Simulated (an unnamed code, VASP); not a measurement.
# TePtSe in two plane-wave programs, part 2 of 3

Wanted: the spread between two codes on one cell, functional and k mesh. The cell is taken from a series of runs on this material, whose earlier steps may have relaxed, scaled, displaced or heated it; both programs get it as it stands.

VASP 6.6.1 and the unnamed code.

So far: The starting structure; the unnamed code: zone-centre phonons, PBEsol, pair 1.

## (3) VASP: zone-centre phonons, PBEsol, pair 1

Level of this step: PBEsol; plane waves and PAW (Pt, Se, Te) (VASP).

The same cell, functional and mesh now go to VASP, with its own data sets.

Lines of VASP's logs that name or quote its potential files are left out.

The input, INCAR:

```
SYSTEM = TePtSe
PREC = Accurate
ENCUT = 500
EDIFF = 1E-08
NELM = 120
ISMEAR = 0
SIGMA = 0.01
LREAL = .FALSE.
ALGO = Normal
GGA = PS
NBANDS = 17
LASPH = .TRUE.
LORBIT = 11
LWAVE = .FALSE.
LCHARG = .FALSE.
ISIF = 2
LDIPOL = .TRUE.
IDIPOL = 3
DIPOL = 0.5 0.5 0.332
LVHAR = .TRUE.
IBRION = 8
GGA_COMPAT = .FALSE.
EFERMI = MIDGAP
NELMDL = -8
KPAR = 2
```

The input, POSCAR:

```
TePtSe
1.0
    3.8405849639      0.0000000000      0.0000000000
   -1.9202924819      3.2927837027      0.0000000000
    0.0000000000      0.0000000000     30.0000000000
Pt Se Te
1 1 1
Direct
    0.0001187009      0.0002374019      0.3336414334
    0.3343996124      0.6687992248      0.3763972818
    0.6654816867      0.3309633733      0.2866279514
```

The input, KPOINTS:

```
Automatic mesh
0
Gamma
9 9 1
0 0 0
```

PAW data sets: Pt, Se and Te (PBE family, release 64).

Started as:

```sh
mpirun -np 2 vasp_std
```

Numbers of over 12 decimals in the logs are rounded to 6 here.

Log:

```text
[banner, memory and clock lines left out]
running    2 mpi-ranks, on    1 nodes
 distrk:  each k-point on    1 cores,    2 groups
 distr:  one band on    1 cores,    1 groups

 POSCAR found type information on POSCAR PtSeTe
 POSCAR found :  3 types and       3 ions
|                                                                             |
|               ----> ADVICE to this user running VASP <----                  |
|                                                                             |
|     You enforced a specific xc type in the INCAR file but a different       |
|     [... a line on the potential file left out ...]
|     I HOPE YOU KNOW WHAT YOU ARE DOING!                                     |
|                                                                             |

 LDA part: xc-table for (Slater+PW92), standard interpolation
 POSCAR, INCAR and KPOINTS ok, starting setup
 FFT: planning ... GRIDC
 FFT: planning ... GRID_SOFT
 FFT: planning ... GRID
 WAVECAR not read
 entering main loop
       N       E                     dE             d eps       ncg     rms          rms(c)
DAV:   1     0.165214199636E+03    0.16521E+03   -0.64082E+03   850   0.860E+02
DAV:   2     0.299551995245E+01   -0.16222E+03   -0.15340E+03  1389   0.153E+02
DAV:   3    -0.157705028027E+02   -0.18766E+02   -0.18639E+02  1095   0.653E+01
DAV:   4    -0.160839374052E+02   -0.31343E+00   -0.31307E+00  1099   0.102E+01
DAV:   5    -0.160913939159E+02   -0.74565E-02   -0.74563E-02  1374   0.146E+00
DAV:   6    -0.160914331920E+02   -0.39276E-04   -0.39276E-04  1174   0.996E-02
DAV:   7    -0.160914347902E+02   -0.15982E-05   -0.15982E-05  1356   0.170E-02
DAV:   8    -0.160914348029E+02   -0.12690E-07   -0.12617E-07  1182   0.153E-03    0.128E+01
DAV:   9    -0.154794472270E+02    0.61199E+00   -0.41588E+00  1139   0.181E+01    0.767E+00
DAV:  10    -0.153656315718E+02    0.11382E+00   -0.14120E+00  1012   0.104E+01    0.299E+00
DAV:  11    -0.152962750261E+02    0.69357E-01   -0.16436E-01  1122   0.364E+00    0.682E-01
DAV:  12    -0.152933770056E+02    0.28980E-02   -0.37386E-02  1116   0.151E+00    0.248E-01
DAV:  13    -0.152932676103E+02    0.10940E-03   -0.22755E-03  1196   0.336E-01    0.194E-01
DAV:  14    -0.152933746044E+02   -0.10699E-03   -0.51174E-04  1083   0.108E-01    0.107E-01
[...]
DAV:  26    -0.152934221612E+02   -0.74617E-06   -0.66789E-09   937   0.304E-04    0.228E-04
DAV:  27    -0.152934228633E+02   -0.70207E-06   -0.94895E-09   918   0.329E-04    0.153E-04
DAV:  28    -0.152934230488E+02   -0.18549E-06   -0.21877E-09   922   0.230E-04    0.569E-05
DAV:  29    -0.152934231729E+02   -0.12407E-06   -0.23950E-10   846   0.131E-04    0.623E-05
DAV:  30    -0.152934232916E+02   -0.11870E-06   -0.83711E-10   784   0.799E-05    0.209E-05
DAV:  31    -0.152934233170E+02   -0.25433E-07    0.33453E-10   850   0.371E-05    0.203E-05
DAV:  32    -0.152934233297E+02   -0.12665E-07    0.41724E-10   827   0.361E-05    0.604E-06
DAV:  33    -0.152934233332E+02   -0.35250E-08    0.48029E-10   863   0.154E-05
   1 F= -.15293423E+02 E0= -.15293423E+02  d E =0.000000E+00
 Linear response reoptimize wavefunctions to high precision
DAV:   1    -0.152934233344E+02   -0.11728E-08    0.50012E-10   867   0.582E-06
DAV:   2    -0.152934233343E+02    0.61846E-10    0.49978E-10   874   0.177E-06
 Linear response DOF=           9
 Linear response progress:
  Degree of freedom:   1/  9
       N       E                     dE             d eps       ncg     rms          rms(c)
RMM:   1    -0.254300331393E+00   -0.25430E+00   -0.24968E-01  2582   0.332E+00
RMM:   2    -0.248605712281E+00    0.56946E-02   -0.73960E-03  2129   0.510E-01    0.201E-01
RMM:   3    -0.248433138509E+00    0.17257E-03   -0.43720E-04  2117   0.128E-01    0.121E-01
RMM:   4    -0.248911738611E+00   -0.47860E-03   -0.70720E-04  2230   0.145E-01    0.213E-02
[...]
RMM:   9    -0.760776584493E-01   -0.51097E-07   -0.25185E-08  2527   0.132E-04    0.369E-05
RMM:  10    -0.760776323205E-01    0.26129E-07   -0.15918E-08  2455   0.900E-05    0.131E-05
RMM:  11    -0.760776371217E-01   -0.48012E-08   -0.13033E-08  2560   0.546E-05    0.534E-06
 first order change of Fermi-energy  -0.67701E-03
 force on displaced ion       2 direction 1 :  -7.044   0.000   0.000
 Linear response progress:
  Degree of freedom:   5/  9
       N       E                     dE             d eps       ncg     rms          rms(c)
RMM:   1    -0.767016443762E-01   -0.76702E-01    0.65321E-02  2025   0.148E+00
RMM:   2    -0.759235452885E-01    0.77810E-03   -0.25790E-03  1350   0.256E-01    0.105E-01
RMM:   3    -0.758985722091E-01    0.24973E-04   -0.11356E-04  1387   0.545E-02    0.595E-02
RMM:   4    -0.759156418618E-01   -0.17070E-04   -0.33259E-05  1455   0.335E-02    0.625E-03
RMM:   5    -0.759099219146E-01    0.57199E-05   -0.14878E-06  1532   0.672E-03    0.278E-03
RMM:   6    -0.759060097558E-01    0.39122E-05   -0.43717E-07  1527   0.276E-03    0.112E-03
RMM:   7    -0.759039470335E-01    0.20627E-05   -0.17577E-08  1524   0.124E-03    0.292E-04
RMM:   8    -0.759044624924E-01   -0.51546E-06   -0.43938E-09  1541   0.511E-04    0.876E-05
RMM:   9    -0.759044857461E-01   -0.23254E-07   -0.18305E-10  1552   0.160E-04    0.403E-05
[...]
RMM:   9    -0.105316369908E+00   -0.30578E-04   -0.70606E-07  1484   0.317E-03    0.127E-03
RMM:  10    -0.105369125289E+00   -0.52755E-04   -0.15892E-06  1526   0.378E-03    0.789E-04
RMM:  11    -0.105390118939E+00   -0.20994E-04   -0.88854E-07  1562   0.214E-03    0.377E-04
RMM:  12    -0.105392961923E+00   -0.28430E-05   -0.41072E-07  1582   0.603E-04    0.263E-04
RMM:  13    -0.105394930334E+00   -0.19684E-05   -0.15462E-06  1602   0.117E-03    0.127E-04
RMM:  14    -0.105394427410E+00    0.50292E-06   -0.42968E-07  1597   0.251E-04    0.738E-05
[...]
RMM:  18    -0.105391546443E+00    0.45145E-06   -0.26603E-07  1634   0.968E-05    0.914E-06
RMM:  19    -0.105391253478E+00    0.29297E-06   -0.14206E-08  1620   0.832E-05    0.491E-06
RMM:  20    -0.105391223570E+00    0.29908E-07   -0.34748E-09  1542   0.624E-05    0.206E-06
RMM:  21    -0.105391255946E+00   -0.32376E-07   -0.11941E-08  1484   0.555E-05    0.121E-06
RMM:  22    -0.105391313844E+00   -0.57898E-07   -0.72076E-09  1477   0.536E-05    0.732E-07
RMM:  23    -0.105391372769E+00   -0.58925E-07   -0.97034E-09  1469   0.528E-05    0.556E-07
RMM:  24    -0.105391427838E+00   -0.55069E-07   -0.10581E-08  1476   0.527E-05    0.437E-07
RMM:  25    -0.105391435545E+00   -0.77067E-08   -0.10557E-08  1320   0.517E-05    0.166E-07
 first order change of Fermi-energy   0.13207E+00
 force on displaced ion       2 direction 3 :  -0.000  -0.035  -9.426
 Linear response progress:
  Degree of freedom:   7/  9
       N       E                     dE             d eps       ncg     rms          rms(c)
RMM:   1    -0.409350638372E-01   -0.40935E-01    0.32226E-02  3445   0.105E+00
RMM:   2    -0.405565987560E-01    0.37847E-03   -0.19564E-03  2332   0.219E-01    0.907E-02
RMM:   3    -0.405071454387E-01    0.49453E-04   -0.92633E-05  2213   0.545E-02    0.580E-02
RMM:   4    -0.404611373199E-01    0.46008E-04   -0.25603E-05  2375   0.298E-02    0.789E-03
RMM:   5    -0.404524681754E-01    0.86691E-05   -0.12981E-06  2475   0.640E-03    0.384E-03
RMM:   6    -0.404461050465E-01    0.63631E-05   -0.33334E-07  2467   0.265E-03    0.127E-03
RMM:   7    -0.404456510592E-01    0.45399E-06   -0.43544E-08  2516   0.710E-04    0.628E-04
RMM:   8    -0.404455546615E-01    0.96398E-07   -0.52634E-08  2529   0.289E-04    0.264E-04
RMM:   9    -0.404455236126E-01    0.31049E-07   -0.31461E-08  2510   0.123E-04    0.891E-05
RMM:  10    -0.404455292415E-01   -0.56289E-08   -0.97970E-09  2503   0.704E-05    0.191E-05
 first order change of Fermi-energy  -0.67189E-03
 force on displaced ion       3 direction 1 :  -8.734  -0.000  -0.000
 Linear response progress:
  Degree of freedom:   8/  9
       N       E                     dE             d eps       ncg     rms          rms(c)
RMM:   1    -0.408418340027E-01   -0.40842E-01    0.30368E-02  2104   0.105E+00
RMM:   2    -0.403643184283E-01    0.47752E-03   -0.19567E-03  1411   0.219E-01    0.899E-02
RMM:   3    -0.403142777791E-01    0.50041E-04   -0.91343E-05  1354   0.544E-02    0.575E-02
[... 4 lines left out ...]
RMM:   8    -0.402516512336E-01    0.13091E-06   -0.12999E-08  1525   0.540E-04    0.327E-04
RMM:   9    -0.402515540567E-01    0.97177E-07   -0.76714E-09  1545   0.182E-04    0.998E-05
RMM:  10    -0.402515349092E-01    0.19147E-07   -0.37453E-09  1549   0.771E-05    0.470E-05
RMM:  11    -0.402515450377E-01   -0.10128E-07    0.11441E-08  1526   0.685E-05    0.547E-06
RMM:  12    -0.402515586221E-01   -0.13584E-07    0.25788E-08  1574   0.364E-05    0.437E-06
RMM:  13    -0.402515697290E-01   -0.11107E-07    0.31038E-08  1518   0.310E-05    0.168E-06
RMM:  14    -0.402515713017E-01   -0.15727E-08    0.13787E-08  1438   0.272E-05    0.597E-07
 first order change of Fermi-energy  -0.42542E+00
 force on displaced ion       3 direction 2 :  -0.000  -8.793  -0.041
 Linear response progress:
  Degree of freedom:   9/  9
       N       E                     dE             d eps       ncg     rms          rms(c)
RMM:   1    -0.791568719725E-01   -0.79157E-01    0.31131E-02  2324   0.116E+00
RMM:   2    -0.751479606280E-01    0.40089E-02   -0.28195E-03  1510   0.312E-01    0.231E-01
RMM:   3    -0.730729339576E-01    0.20750E-02   -0.14921E-02  1582   0.432E-01    0.218E-01
RMM:   4    -0.708508428062E-01    0.22221E-02   -0.16522E-03  1493   0.170E-01    0.903E-02
RMM:   5    -0.707722765463E-01    0.78566E-04   -0.34705E-04  1516   0.789E-02    0.211E-02
RMM:   6    -0.708603077352E-01   -0.88031E-04   -0.84893E-06  1534   0.153E-02    0.145E-02
RMM:   7    -0.709459439356E-01   -0.85636E-04   -0.27160E-06  1536   0.868E-03    0.582E-03
RMM:   8    -0.709870107057E-01   -0.41067E-04   -0.10532E-06  1531   0.430E-03    0.280E-03
RMM:   9    -0.710269162053E-01   -0.39905E-04   -0.87283E-07  1512   0.323E-03    0.158E-03
RMM:  10    -0.710724324365E-01   -0.45516E-04   -0.10688E-06  1521   0.336E-03    0.770E-04
RMM:  11    -0.710955622223E-01   -0.23130E-04   -0.95173E-07  1562   0.231E-03    0.328E-04
RMM:  12    -0.711005202042E-01   -0.49580E-05   -0.37011E-07  1585   0.663E-04    0.237E-04
RMM:  13    -0.711045413102E-01   -0.40211E-05   -0.19508E-07  1604   0.962E-04    0.136E-04
RMM:  14    -0.711034390921E-01    0.11022E-05   -0.37506E-07  1660   0.581E-04    0.710E-05
[...]
RMM:  19    -0.711002332731E-01    0.23486E-06    0.58467E-08  1629   0.662E-05    0.684E-06
RMM:  20    -0.711001614340E-01    0.71839E-07    0.63199E-08  1602   0.591E-05    0.359E-06
RMM:  21    -0.711001946635E-01   -0.33229E-07    0.27968E-08  1494   0.455E-05    0.172E-06
RMM:  22    -0.711002604505E-01   -0.65787E-07    0.64873E-09  1483   0.444E-05    0.196E-06
RMM:  23    -0.711003216879E-01   -0.61237E-07    0.34814E-09  1480   0.431E-05    0.102E-06
RMM:  24    -0.711003570470E-01   -0.35359E-07    0.32638E-09  1423   0.422E-05    0.344E-07
RMM:  25    -0.711003838730E-01   -0.26826E-07    0.12234E-09  1463   0.422E-05    0.351E-07
RMM:  26    -0.711003862650E-01   -0.23921E-08    0.15225E-08  1349   0.417E-05    0.143E-07
 first order change of Fermi-energy  -0.39021E-02
 force on displaced ion       3 direction 3 :  -0.000  -0.044 -10.207
 Linear response finished
```

Parts of OUTCAR (step 3):

```text
ion  position               nearest neighbor table
   1  0.000  0.000  0.334-   2 2.55   2 2.55   2 2.55   3 2.62   3 2.62   3 2.62
   2  0.334  0.669  0.376-   1 2.55   1 2.55   1 2.55
   3  0.665  0.331  0.287-   1 2.62   1 2.62   1 2.62

  LATTYP: Found a base centered orthorhombic cell.
 ALAT       =     3.8405849639
 B/A-ratio  =     1.7147302995
 C/A-ratio  =     7.8113100692

 Subroutine GETGRP returns: Found  2 space group operations
 (whereof  2 operations were pure point group operations)

The static configuration has the point symmetry C_1h.

 Found     25 irreducible k-points:

   k-points           NKPTS =     25   k-points in BZ     NKDIM =     25   number of bands    NBANDS=     17

   dimension x,y,z NGX =    28 NGY =   28 NGZ =  224
   dimension x,y,z NGXF=    56 NGYF=   56 NGZF=  448

   ENCUT  =  500.0 eV  36.75 Ry    6.06 a.u.   7.00  6.95 54.70*2*pi/ulx,y,z

   NELECT =      22.0000    total number of electrons

 k-points in reciprocal lattice and weights: Automatic mesh
   0.00000000  0.00000000  0.00000000       0.012
   0.11111111  0.00000000  0.00000000       0.049
   0.22222222  0.00000000  0.00000000       0.049
   0.33333333  0.00000000  0.00000000       0.049
   0.44444444  0.00000000  0.00000000       0.049
   0.00000000  0.11111111  0.00000000       0.025
   0.11111111  0.11111111  0.00000000       0.049
   0.22222222  0.11111111  0.00000000       0.049
   0.33333333  0.11111111  0.00000000       0.049
[...]
0.00000000  0.44444444  0.00000000       0.025
   0.11111111  0.44444444  0.00000000       0.025

 dipolmoment           0.000000      0.000000      0.053218 electrons x Angstroem

 average (electrostatic) potential at core
       1 -77.2113       2 -61.1053       3 -97.3276

  Total        0.1418762      0.5246314     -0.0103070      0.0000000     -0.0005832     -0.0000000
  in kB        0.5991539      2.2155575     -0.0435271      0.0000000     -0.0024628     -0.0000000
  external PRESSURE =       0.9237281 kB  Pullay stress =       0.0000000 kB

  energy-cutoff  :      500.00
  volume of cell :      379.39
      direct lattice vectors                 reciprocal lattice vectors
     3.840584964  0.000000000  0.000000000     0.260377002  0.151847204  0.000000000
    -1.920292482  3.292783703  0.000000000     0.000000000  0.303694409  0.000000000
     0.000000000  0.000000000 30.000000000     0.000000000  0.000000000  0.033333333

 POSITION                                       TOTAL-FORCE (eV/Angst)
 -----------------------------------------------------------------------------------
     -0.00000      0.00078     10.00924        -0.000000     -0.000522     -0.007993
      0.00000      2.20221     11.29192         0.000000      0.000020      0.005332
      1.92029      1.08979      8.59884         0.000000      0.000502      0.002661
 -----------------------------------------------------------------------------------
    total drift:                                0.000000      0.000024     -0.000242

 Eigenvectors and eigenvalues of the dynamical matrix
 ----------------------------------------------------

   1 f  =    6.335864 THz    39.809410 2PiTHz  211.341685 cm-1    26.203018 meV
             X         Y         Z           dx          dy          dz
     -0.000000  0.000782 10.009243     0.000000    0.042529    0.628878
      0.000000  2.202211 11.291918    -0.000000   -0.036288   -0.745148
      1.920292  1.089791  8.598839    -0.000000   -0.024024   -0.213458

   2 f  =    6.060978 THz    38.082251 2PiTHz  202.172478 cm-1    25.066181 meV
             X         Y         Z           dx          dy          dz
     -0.000000  0.000782 10.009243    -0.000000   -0.699318    0.035996
      0.000000  2.202211 11.291918     0.000000    0.587622   -0.049246
      1.920292  1.089791  8.598839     0.000000    0.402357   -0.006553

   3 f  =    6.012318 THz    37.776508 2PiTHz  200.549339 cm-1    24.864938 meV
             X         Y         Z           dx          dy          dz
     -0.000000  0.000782 10.009243     0.702668   -0.000000    0.000000
      0.000000  2.202211 11.291918    -0.579782    0.000000   -0.000000
      1.920292  1.089791  8.598839    -0.412445    0.000000   -0.000000

   4 f  =    5.224416 THz    32.825972 2PiTHz  174.267750 cm-1    21.606438 meV
             X         Y         Z           dx          dy          dz
     -0.000000  0.000782 10.009243    -0.000000    0.003811   -0.318614
      0.000000  2.202211 11.291918    -0.000000   -0.012037   -0.499066
      1.920292  1.089791  8.598839     0.000000    0.004747    0.805752

   5 f  =    4.572801 THz    28.731754 2PiTHz  152.532211 cm-1    18.911575 meV
             X         Y         Z           dx          dy          dz
     -0.000000  0.000782 10.009243    -0.000000   -0.153141    0.002972
      0.000000  2.202211 11.291918    -0.000000   -0.675715    0.005939
      1.920292  1.089791  8.598839     0.000000    0.720997   -0.008763

   6 f  =    4.545324 THz    28.559115 2PiTHz  151.615698 cm-1    18.797942 meV
             X         Y         Z           dx          dy          dz
     -0.000000  0.000782 10.009243     0.143947   -0.000000    0.000000
      0.000000  2.202211 11.291918     0.683519   -0.000000    0.000000
      1.920292  1.089791  8.598839    -0.715598    0.000000   -0.000000

   7 f/i=    0.000355 THz     0.002231 2PiTHz    0.011844 cm-1     0.001468 meV
             X         Y         Z           dx          dy          dz
     -0.000000  0.000782 10.009243     0.000000    0.696907    0.000407
      0.000000  2.202211 11.291918     0.000000    0.443450    0.000257
      1.920292  1.089791  8.598839     0.000000    0.563624    0.000328

   8 f/i=    0.001024 THz     0.006435 2PiTHz    0.034160 cm-1     0.004235 meV
             X         Y         Z           dx          dy          dz
     -0.000000  0.000782 10.009243     0.696804   -0.000000   -0.000000
      0.000000  2.202211 11.291918     0.443458   -0.000000   -0.000000
      1.920292  1.089791  8.598839     0.563745   -0.000000   -0.000000

   9 f/i=    0.096983 THz     0.609359 2PiTHz    3.234988 cm-1     0.401087 meV
             X         Y         Z           dx          dy          dz
     -0.000000  0.000782 10.009243    -0.000000    0.000264   -0.708303
      0.000000  2.202211 11.291918    -0.000000    0.000478   -0.439576
      1.920292  1.089791  8.598839    -0.000000    0.000331   -0.552340

 ELASTIC MODULI CONTR FROM IONIC RELAXATION (kBar)
 Direction    XX          YY          ZZ          XY          YZ          ZX
 --------------------------------------------------------------------------------
 XX        -160.3637    -83.1561   -147.9899     -0.0000     70.8993      0.0000
 YY         -83.1561   -165.7573   -148.7542     -0.0000    -75.5618     -0.0000
 ZZ        -147.9899   -148.7542   -180.0162     -0.0000     -0.3096     -0.0000
 XY          -0.0000     -0.0000     -0.0000    -41.7256     -0.0000     70.3073
 YZ          70.8993    -75.5618     -0.3096     -0.0000   -135.4757     -0.0000
 ZX           0.0000     -0.0000     -0.0000     70.3073     -0.0000   -119.4542
 --------------------------------------------------------------------------------

 vacuum level on the upper side and lower side of the slab         2.517         1.756
```

## (4) Differences

Known differences besides the potentials themselves: fixed occupations in the unnamed code, narrow Gaussian smearing in VASP; the unnamed code cuts the interaction across the vacuum, VASP repeats the sheet with a dipole correction; the data sets hold 50 valence electrons in the unnamed code (on its PAW soft_1 files) and 22 in VASP; the cutoff is 420 eV in the unnamed code and 500 eV in VASP; the unnamed code makes its cores anew for this functional, VASP keeps those of its PBE data sets. Total energies have different zeros and are not compared.

The two programs side by side:

```
             quantity  unnamed  VASP  difference
optical mode 1 (cm⁻¹)   151.5  151.6     -0.08 %
optical mode 2 (cm⁻¹)   152.4  152.5     -0.11 %
optical mode 3 (cm⁻¹)   174.1  174.3     -0.11 %
optical mode 4 (cm⁻¹)   200.0  200.5     -0.27 %
optical mode 5 (cm⁻¹)   201.7  202.2     -0.25 %
optical mode 6 (cm⁻¹)   210.4  211.3     -0.43 %
```

Modes are paired by rising frequency, not by their patterns, so a pair may set unlike modes beside each other; they are those without the splitting of longitudinal modes. With vacuum in the cell, a pressure given here is an average over mostly empty space and none of the material.

## Rerun: the dipole correction in a response run

The input of VASP's phonon run in step 3 combines linear response (IBRION = 8) with the dipole correction (LDIPOL). VASP doesn't warn of that, but in this version the combination can spoil the modes that move atoms along the normal.

The rerun leaves the dipole correction out. Changes to INCAR:

```diff
-LDIPOL = .TRUE.
-IDIPOL = 3
-DIPOL = 0.5 0.5 0.332
-LVHAR = .TRUE.
-KPAR = 2
+KPAR = 8
```

KPAR shares the k points among the ranks. The runs of the test:

| run | LDIPOL |
| --- | --- |
| first run | on |
| rerun | off |
| finite displacements | on |

The modes in cm⁻¹, with imaginary ones negative and each column sorted, so that a row need not be the same vibration throughout:

| no. | first run | rerun | finite displacements | unnamed code, unchanged |
| --- | --- | --- | --- | --- |
| 1 | -3.2 | 0.0 | 0.0 | 0.0 |
| 2 | 0.0 | 0.0 | 0.0 | 0.0 |
| 3 | 0.0 | 0.0 | 0.0 | 0.0 |
| 4 | 151.6 | 151.6 | 151.6 | 151.5 |
| 5 | 152.5 | 152.5 | 152.5 | 152.4 |
| 6 | 174.3 | 174.6 | 174.5 | 174.1 |
| 7 | 200.5 | 200.6 | 200.5 | 200.0 |
| 8 | 202.2 | 202.2 | 202.1 | 201.7 |
| 9 | 211.3 | 210.9 | 210.9 | 210.4 |

Finite displacements (IBRION = 6) are an independent check, and do work with the dipole correction. Row by row, the rerun and that check differ by at most 0.1 cm⁻¹. The first run was on 2 MPI ranks of Intel Xeon 6975P-C (Granite Rapids), shared host. The new runs used another build of VASP 6.6.1, on 8 MPI ranks of AMD EPYC (Zen 4) in a virtual machine, shared host.

Row by row, the first run and the rerun differ by at most 3.3 cm⁻¹. Row by row, the rerun and the unnamed code differ by at most 0.6 cm⁻¹. The other numbers above are still those of the first settings.

[end of part 2 of 3]

[Lines on the potential files, build, host, timing and source positions are cut from VASP's logs without a mark.]

[Logs are printed without paths, hosts, clocks, repeated set-up lines and the standing remarks that a program may print on its own settings, such as how far it seeks lower states.]

[Hosts, paths, dates, database ids (printed as entryN), source tags and the programs' standing remarks are cut or masked in the printed files.]
